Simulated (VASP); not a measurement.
# ZrSe2 (P-3m1) in VASP: G0W0 quasiparticle levels with PBE

Aim: the G0W0 quasiparticle levels of ZrSe2 with PBE.

Everything below comes from runs of VASP 6.6.1. Logs are shortened: lines on timing, memory, paths and dates and some standing lists are left out, and cuts for length are marked.

## Step 1: The cell of the first run

Symmetry: P-3m1, No. 164, trigonal system. Conventional cell: a = 3.788 Å, b = 3.788 Å, c = 6.180 Å, α = 90.00°, β = 90.00°, γ = 120.00°. Within 3.5 Å of Zr (site symmetry -3m) lie 6 Se at 2.69 Å. Within 3.5 Å of Se (site symmetry 3m) lie 3 Zr at 2.69 Å.

## Step 2: G0W0 quasiparticle levels, PBE

POSCAR

```
ZrSe2
1.0
    3.7881123217      0.0000000000      0.0000000000
   -1.8940561609      3.2806015030      0.0000000000
    0.0000000000      0.0000000000      6.1800627012
Zr Se
1 2
Direct
    0.0000000000      0.0000000000      0.0000000000
    0.3333333333      0.6666666667      0.2538098227
    0.6666666667      0.3333333333      0.7461901773
```

INCAR.step1

```
PREC = Accurate ; ENCUT = 500
EDIFF = 1E-8 ; ISMEAR = 0
SIGMA = 0.01 ; LREAL = False
LASPH = True ; NELM = 80
ALGO = Normal ; LWAVE = True
LCHARG = False ; GGA = PE
```

INCAR.step2

```
PREC = Accurate ; ENCUT = 500
EDIFF = 1E-8 ; ISMEAR = 0
SIGMA = 0.01 ; LREAL = False
LASPH = True ; NELM = 1
ALGO = Exact ; LWAVE = True
LCHARG = False ; GGA = PE
NBANDS = 114 ; LOPTICS = True
ISTART = 1
```

INCAR.step3

```
PREC = Accurate ; ENCUT = 500
EDIFF = 1E-8 ; ISMEAR = 0
SIGMA = 0.01 ; LREAL = False
LASPH = True ; ALGO = EVGW0
LWAVE = False ; LCHARG = False
GGA = PE ; NELMGW = 1
NBANDS = 114 ; ENCUTGW = 150.0
NOMEGA = 48 ; PRECFOCK = Fast
ISTART = 1 ; NBANDSGW = 20
```

KPOINTS

```
Automatic mesh
0
Gamma
  6 6 4
```

Potentials or basis: VASP PAW PBE potentials, release 64 (Zr_sv_GW, Se_GW).

On the command line:

```console
$ cat potpaw_PBE.64/Zr_sv_GW/POTCAR potpaw_PBE.64/Se_GW/POTCAR > POTCAR
$ cp INCAR.step1 INCAR
$ mpirun -np 1 vasp_std > vasp.out
$ cp INCAR.step2 INCAR
$ mpirun -np 1 vasp_std > vasp.out
$ cp INCAR.step3 INCAR
$ mpirun -np 1 vasp_std > vasp.out
```

OUTCAR:

```text
PREC = Accurate
   ENCUT = 500
   EDIFF = 1E-8
   ISMEAR = 0
   LREAL = False
   LASPH = True
   GGA = PE
   NELMGW = 1
   ENCUTGW = 150.0
   PRECFOCK = Fast
   ISTART = 1

 ion  position               nearest neighbor table
   1  0.000  0.000  0.000-   2 2.69   3 2.69   3 2.69   2 2.69   3 2.69   2 2.69
   2  0.333  0.667  0.254-   1 2.69   1 2.69   1 2.69
   3  0.667  0.333  0.746-   1 2.69   1 2.69   1 2.69

  LATTYP: Found a hexagonal cell.
 ALAT       =     3.7881123217
 C/A-ratio  =     1.6314359703

  Lattice vectors:

 A1 = (   3.7881123217,   0.0000000000,   0.0000000000)
 A2 = (  -1.8940561609,   3.2806015030,   0.0000000000)
 A3 = (   0.0000000000,   0.0000000000,   6.1800627012)

Analysis of symmetry for initial positions (statically):
=====================================================================
 Subroutine PRICEL returns:
 Original cell was already a primitive cell.

 Routine SETGRP: Setting up the symmetry group for a
 hexagonal supercell.

 Subroutine GETGRP returns: Found 12 space group operations
 (whereof 12 operations were pure point group operations)
 out of a pool of 24 trial point group operations.

The static configuration has the point symmetry D_3d.

Analysis of symmetry for dynamics (positions and initial velocities):
=====================================================================
 Subroutine PRICEL returns:
 Original cell was already a primitive cell.

 Routine SETGRP: Setting up the symmetry group for a
 hexagonal supercell.

 Subroutine GETGRP returns: Found 12 space group operations
 (whereof 12 operations were pure point group operations)
 out of a pool of 24 trial point group operations.

The dynamic configuration has the point symmetry D_3d.

 Subroutine INISYM returns: Found 12 space group operations
 (whereof 12 operations are pure point group operations),
 and found     1 'primitive' translations

----------------------------------------------------------------------------------------

                                     Primitive cell

  volume of cell :      76.8014

  direct lattice vectors                    reciprocal lattice vectors
     3.788112322  0.000000000  0.000000000     0.263983725  0.152411074  0.000000000
    -1.894056161  3.280601503  0.000000000     0.000000000  0.304822149  0.000000000
     0.000000000  0.000000000  6.180062701     0.000000000  0.000000000  0.161810656

  length of vectors
     3.788112322  3.788112322  6.180062701     0.304822149  0.304822149  0.161810656

  position of ions in fractional coordinates (direct lattice)
     0.000000000  0.000000000  0.000000000
     0.333333333  0.666666667  0.253809823
     0.666666667  0.333333333  0.746190177

  ion indices of the primitive-cell ions
   primitive index   ion index
                 1           1
                 2           2
                 3           3

----------------------------------------------------------------------------------------

 KPOINTS: Automatic mesh

Automatic generation of k-mesh.
 Grid dimensions read from file:
 generate k-points for:    6    6    4

 Generating k-lattice:

  Cartesian coordinates                     Fractional coordinates (reciprocal lattice)
     0.043997287  0.025401846  0.000000000     0.166666667  0.000000000  0.000000000
     0.000000000  0.050803691  0.000000000     0.000000000  0.166666667  0.000000000
     0.000000000  0.000000000  0.040452664     0.000000000  0.000000000  0.250000000

  Length of vectors
     0.050803691  0.050803691  0.040452664

  Shift w.r.t. Gamma in fractional coordinates (k-lattice)
     0.000000000  0.000000000  0.000000000

 Subroutine IBZKPT returns following result:
 ===========================================

 Found     24 irreducible k-points:

 Following reciprocal coordinates:
            Coordinates               Weight
  0.000000  0.000000  0.000000      1.000000
  0.166667 -0.000000  0.000000      6.000000
  0.333333  0.000000  0.000000      6.000000
  0.500000  0.000000  0.000000      3.000000
  0.166667  0.166667  0.000000      6.000000
  0.333333  0.166667  0.000000     12.000000
[... 16 lines left out ...]
  0.333333  0.166667  0.500000     12.000000
  0.333333  0.333333  0.500000      2.000000
   k-points           NKPTS =     24   k-points in BZ     NKDIM =    144   number of bands    NBANDS=    114
   number of dos      NEDOS =    301   number of ions     NIONS =      3
   total plane-waves  NPLWV =  37632
   dimension x,y,z NGX =    28 NGY =   28 NGZ =   48
   dimension x,y,z NGXF=    56 NGYF=   56 NGZF=   96
   ions per type =               1   2
   NGX,Y,Z   is equivalent  to a cutoff of  12.29, 12.29, 12.91 a.u.
   NGXF,Y,Z  is equivalent  to a cutoff of  24.58, 24.58, 25.82 a.u.
 SYSTEM =  unknown system
   PREC   = accura    normal or accurate (medium, high low for compatibility)
   ISTART =      1    job   : 0-new  1-cont  2-samecut
   ICHARG =      0    charge: 1-file 2-atom 10-const
   ISPIN  =      1    spin polarized calculation?
   LNONCOLLINEAR =      F non collinear calculations
   LSORBIT =      F    spin-orbit coupling
   LASPH  =      T    aspherical Exc in radial PAW
   ENCUT  =  500.0 eV  36.75 Ry    6.06 a.u.   6.91  6.91 11.27*2*pi/ulx,y,z
   NELM   =     60;   NELMIN=  2; NELMDL=  0     # of ELM steps
   EDIFF  = 0.1E-07   stopping-criterion for ELM
   LREAL  =      F    real-space projection
   EDIFFG = 0.1E-06   stopping-criterion for IOM
   NSW    =      0    number of steps for IOM
   IBRION =     -1    ionic relax: 0-MD 1-quasi-New 2-CG
   NFREE  =      0    steps in history (QN), initial steepest desc. (CG)
   ISIF   =      0    stress and relaxation
   ISYM   =      3    0-nonsym 1-usesym 2-fastsym
   POTIM  = 0.5000    time-step for ionic-motion
   TEBEG  =    0.0;   TEEND  =   0.0 temperature during run
   PSTRESS=    0.0 pullay stress
   NELECT =      24.0000    total number of electrons
   NUPDOWN=      -1.0000    fix difference up-down
   EMIN   =  10.00;   EMAX   =-10.00  energy-range for DOS
   EFERMI =   0.00;   METHOD = LEGACY
   ISMEAR =     0;   SIGMA  =   0.01  broadening in eV -4-tet -1-fermi 0-gaus
   EFERMI_NEDOS =   21; number of points for ismear=-14 and -15
   IALGO  =     38    algorithm
   IMIX   =      4    mixing-type and parameters
     AMIX     =   0.40;   BMIX     =  1.00
     AMIX_MAG =   1.60;   BMIX_MAG =  1.00
  volume/ion in A,a.u.               =      25.60       172.76
  Fermi-wavevector in a.u.,A,eV,Ry     =   1.110935  2.099364 16.792007  1.234178
  Thomas-Fermi vector in A             =   2.247493
   LORBIT       =      0    0 simple, 1 ext, 2 COOP (PROOUT), +10 PAW based schemes
   GGA     = PE    functional components
   LHFCALC =     T    Hartree Fock is set to
   PRECFOCK=fast      Normal, Fast or Accurate (Low or Medium for compatibility)
   ENCUT4O =  -1.0   cutoff for four orbital integrals eV
   NKREDX  =     1    reduce k-point grid by
   NKREDY  =     1    reduce k-point grid by
   NKREDZ  =     1    reduce k-point grid by
   AEXX    =    1.0000 exact exchange contribution
   HFSCREEN=    0.0000 screening length (either q_TF or 0.3 A-1)
   HFSCREENC=   0.0000 screening length for correlation (either q_TF or 0.3 A-1)
   ENCUTFOCK=  -1.0 apply spherical cutoff to Coloumb kernel
   IVDW    =     0    specifies the selected vdW correction
   LEPSILON=     F    determine dielectric tensor
   LRPA    =     F    only Hartree local field effects (RPA)
   LRPAFORCE           =     F    calculate RPA forces
   ENCUTGW             = 150.0    cutoff for response function in eV
   ENCUTGWSOFT         = 120.0    soft cutoff for Coulomb kernel in GW response function in eV
   ENCUTLF             =  -1.0    cutoff for local field effects
   NELMGW              =     1    number of iterations in solving QP/BSE equation
   NELMHF              =     1    number of iterations in the inner HF iteration
   NKREDLFX            =     1    NKREDLFY  =   1   NKREDLFZ  =   1
 non-spin polarized calculation
 Gauss-broadening in eV      SIGMA  =   0.01
  energy-cutoff  :      500.00
  volume of cell :       76.80
 maximum number of plane-waves:      1965
  NGX = 16; NGY = 16; NGZ = 28
   NGX = 13   NGY = 13   NGZ = 23
 maximum number of plane-waves:       327

 QP shifts <psi_nk| G(iteration)W_0 |psi_nk>: iteration 1
 for sc-GW calculations column KS-energies equals QP-energies in previous step
 and V_xc(KS)=  KS-energies - (<T + V_ion + V_H > + <T+V_H+V_ion>^1  + <V_x>^1)

 k-point   1 :       0.0000    0.0000    0.0000
  band No.  KS-energies  QP-energies   sigma(KS)   V_xc(KS)     V^pw_x(r,r')   Z            occupation Imag(sigma)

      1     -45.2005     -45.5765     -21.3387     -20.6887     -34.2594       0.5785       2.0000       1.7697
      2     -23.2557     -23.8453     -20.2416     -19.3367     -27.5432       0.6515       2.0000       0.9947
      3     -23.1416     -23.7414     -20.3907     -19.4798     -27.5698       0.6585       2.0000       0.8642
      4     -23.1416     -23.7414     -20.3907     -19.4798     -27.5698       0.6585       2.0000       0.8642
      5      -8.9264      -9.3236     -13.0607     -12.4741     -19.9411       0.6773       2.0000       1.6512
      6      -7.6698      -8.0434     -13.7494     -13.1964     -20.0162       0.6755       2.0000       1.3087
[... 12 lines left out ...]
     19       9.3304       9.6400      -8.6259      -9.0130      -4.6164       0.7999       0.0000      -0.3142
     20      13.2372      13.6624      -8.9396      -9.4788      -4.3398       0.7886       0.0000      -0.4432

 k-point   2 :       0.1667   -0.0000    0.0000
  band No.  KS-energies  QP-energies   sigma(KS)   V_xc(KS)     V^pw_x(r,r')   Z            occupation Imag(sigma)

      1     -45.1973     -45.5739     -21.3415     -20.6918     -34.2597       0.5797       2.0000       1.7702
      2     -23.2447     -23.8398     -20.2631     -19.3514     -27.5489       0.6527       2.0000       0.9750
      3     -23.1886     -23.7878     -20.3353     -19.4225     -27.5646       0.6564       2.0000       0.9082
      4     -23.1517     -23.7532     -20.3828     -19.4686     -27.5708       0.6579       2.0000       0.8706
      5      -8.6852      -9.0828     -13.1848     -12.5972     -19.9378       0.6765       2.0000       1.5780
      6      -7.6913      -8.0531     -13.7373     -13.2013     -20.0320       0.6750       2.0000       1.3178
[... 12 lines left out ...]
     19      10.9809      11.4740      -9.7132     -10.3397      -5.2363       0.7871       0.0000      -0.4468
     20      12.8911      13.3050      -9.1081      -9.6325      -4.3679       0.7892       0.0000      -0.5258
[... 486 lines left out ...]
      3     -23.2127     -23.8199     -20.3240     -19.3953     -27.5643       0.6539       2.0000       0.9196
      4     -23.2053     -23.8141     -20.3344     -19.4060     -27.5694       0.6558       2.0000       0.9103
      5      -7.9251      -8.2697     -13.5896     -13.0773     -20.0345       0.6726       2.0000       1.3930
      6      -7.6606      -8.0247     -13.7829     -13.2450     -20.0274       0.6769       2.0000       1.2976
[... 12 lines left out ...]
     19      11.3606      11.8714      -9.7166     -10.3631      -5.1437       0.7901       0.0000      -0.4595
     20      12.6878      13.0819      -9.1915      -9.6927      -4.4917       0.7862       0.0000      -0.5221

 k-point  24 :       0.3333    0.3333    0.5000
  band No.  KS-energies  QP-energies   sigma(KS)   V_xc(KS)     V^pw_x(r,r')   Z            occupation Imag(sigma)

      1     -45.1864     -45.5671     -21.3509     -20.7028     -34.2607       0.5874       2.0000       1.7720
      2     -23.2685     -23.8734     -20.2528     -19.3295     -27.5600       0.6552       2.0000       0.9782
      3     -23.2685     -23.8734     -20.2528     -19.3295     -27.5600       0.6552       2.0000       0.9782
      4     -23.2061     -23.8213     -20.3413     -19.4039     -27.5701       0.6563       2.0000       0.9059
      5      -7.7210      -8.0694     -13.7306     -13.2143     -20.0450       0.6749       2.0000       1.3289
      6      -7.7210      -8.0694     -13.7306     -13.2143     -20.0450       0.6749       2.0000       1.3289
[... 12 lines left out ...]
     19      11.7972      12.3378      -9.9563     -10.6453      -5.0645       0.7846       0.0000      -0.5650
     20      12.0587      12.1862      -7.9287      -8.0889      -3.6775       0.7959       0.0000      -0.3776
```

Run time: 1.7 h. Hardware: 1 thread of Intel Xeon 8259CL, shared host; peak memory 2 GiB.

What came out:

```
Quasiparticle gap                                   : 1.20 eV
Least direct quasiparticle gap                      : 2.12 eV
Band gap of the starting levels on the mesh         : 0.29 eV
Least direct gap of the starting levels on the mesh : 1.04 eV
```

Caveat: screening cutoff and mesh are small and nothing is extrapolated, so the quasiparticle values aren't converged.

Checking the settings:

The output of the VASP run above holds a warning:

```
Automatic setting of frequency mesh for GW failed. Frequency mesh
properly not suitable for determining QP energies. Consider
increasing number of kpoints.
```

The frequency grid, with NOMEGA = 48 and OMEGAMAX left to VASP, is too coarse for a Kohn–Sham gap of 0.29 eV. By default VASP stretches the grid to reach the deepest valence level, and Zr_sv_GW holds deep semicore states, so few points are left for the transitions near the gap. The warning speaks of k-points, but it appears when OMEGAMAX/NOMEGA is more than about half the Kohn–Sham gap, and a denser frequency grid ends it on the same k mesh.

So the calculation was run again with these lines in the INCAR, and nothing else changed:

```
NOMEGA = 224
OMEGAMAX = 30
```

The warning no longer appears. A third run, with NOMEGA = 336, tests whether that is enough.

|  | first run | second run | third run |
| --- | --- | --- | --- |
| quasiparticle gap (eV) | 1.20 | 1.01 | 1.00 |
| least direct quasiparticle gap (eV) | 2.12 | 1.91 | 1.89 |

The coarse grid made the gap 0.19 eV wider than the second run's. Refining further moves it by only 0.01 eV, so about 1.00 eV is the value to keep from these settings. The k mesh, the bands and the response cutoff are unchanged, so this says nothing about their convergence.

All runs used VASP 6.6.1, the later ones in a build with local bug fixes that don't change this comparison. The second took 46 min on one core of an Intel Xeon 6975P-C, on a shared host.
